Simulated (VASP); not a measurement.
Set up this calculation in VASP 6.6.1, as the native input.

* Task: relaxation of cell and atoms
* Functional: BLYP
* Dispersion: D3(BJ)
* Potentials or basis: VASP PAW PBE potentials, release 64 (Re)
* Cutoff: 600 eV
* k mesh: 11 × 11 × 3
* Occupations: fermi-dirac, width 0.05 eV
* Spin: no spin polarisation
* Dipole correction: no
* Further INCAR settings: ALGO = Normal; EDIFF = 1e-07; IBRION = 2; EDIFFG = -0.01; NSW = 60; ISIF = 3

The structure of Re lies in POSCAR:

```
Re
1.0
    2.7663873939      0.0000000000      0.0000000000
   -1.3831936969      2.3957617598      0.0000000000
    0.0000000000      0.0000000000      8.9388451600
Re
4
Direct
    0.6666666667      0.3333333333      0.7500000000
    0.0000000000      0.0000000000      0.5000000000
    0.3333333333      0.6666666667      0.2500000000
    0.0000000000      0.0000000000      0.0000000000
```

The input as run:

INCAR

```
PREC     = Accurate       # precision mode
ENCUT    = 600            # plane-wave cutoff, eV
EDIFF    = 1E-7           # SCF threshold, eV
ISMEAR   = -1             # smearing method
SIGMA    = 0.05           # smearing width, eV
LREAL    = F              # projectors in reciprocal space
LASPH    = T              # aspherical terms in the spheres
NELM     = 80             # most SCF steps
ALGO     = Normal         # electronic algorithm
ISIF     = 3              # what is computed and relaxed
LWAVE    = F              # write WAVECAR
LCHARG   = F              # write CHGCAR
GGA      = B5             # functional
ALDAX    = 1.0          
AGGAX    = 1.0          
AGGAC    = 1.0          
ALDAC    = 0.0          
IVDW     = 12             # dispersion correction
VDW_S6   = 1.0          
VDW_S8   = 2.6996       
VDW_A1   = 0.4298       
VDW_A2   = 4.2359       
IBRION   = 2              # ionic algorithm
NSW      = 60             # ionic steps
EDIFFG   = -0.01          # ionic threshold
```

KPOINTS

```
regular mesh
0
Gamma
  11 11 3
```

Potentials or basis: VASP PAW PBE potentials, release 64 (Re).

Command:

```bash
$ cat potpaw_PBE.64/Re/POTCAR > POTCAR
$ mpirun -np 1 vasp_std > vasp.out
```

Results of the run:

```
Relaxed volume                         : 14.87 Å³/atom
Relaxed cell                           : a = 2.771 Å, b = 2.771 Å, c = 8.945 Å, α = 90.00°, β = 90.00°, γ = 120.00°
Space group after relaxing (to 0.05 Å) : P6_3/mmc (No. 194)
Energy gained by relaxing              : 0.3 meV/atom
Ionic steps                            : 5
Pressure after relaxing                : 0.0 GPa
Dispersion energy per atom             : -1.576 eV
```

Caveat: the PAW data sets were made with another functional, which shifts forces and pressure a little.

It took 2.7 min on 1 thread of Intel(R) Xeon(R) 6975P-C (Granite Rapids) (shared host), peak memory 0.22 GiB.

Checking the settings:

The output of the VASP run above holds a warning:

```
Your highest band is occupied at some k-points! Unless you are
performing a calculation for an insulator or semiconductor, without
unoccupied bands, you have included TOO FEW BANDS!! Please increase
the parameter NBANDS in file INCAR to ensure that the highest band
is unoccupied at all k-points. It is always recommended to include
a few unoccupied bands to accelerate the convergence of
molecular-dynamics runs (even for insulators or semiconductors),
since the presence of unoccupied bands improves wavefunction
prediction and helps to suppress 'band-crossings'.
```

With 18 bands the highest one wasn't always empty. A run without an empty band can't tell whether further states should be occupied, and if they should, its results are off.

The run was repeated with this line in the INCAR, all else as before:

```
NBANDS = 26
```

The warning no longer appears.

|  | first run | second run |
| --- | --- | --- |
| relaxed volume per atom (Å³) | 14.87 | 14.87 |
| relaxed length of the first cell vector (Å) | 2.771 | 2.771 |
| relaxed length of the third cell vector (Å) | 8.945 | 8.945 |

Here the values hardly move, which could only be known by checking.

Both runs used VASP 6.6.1, the later one in a build with local bug fixes. The second took 274 s on one core of an Intel Xeon Platinum 8259CL, on a shared host.
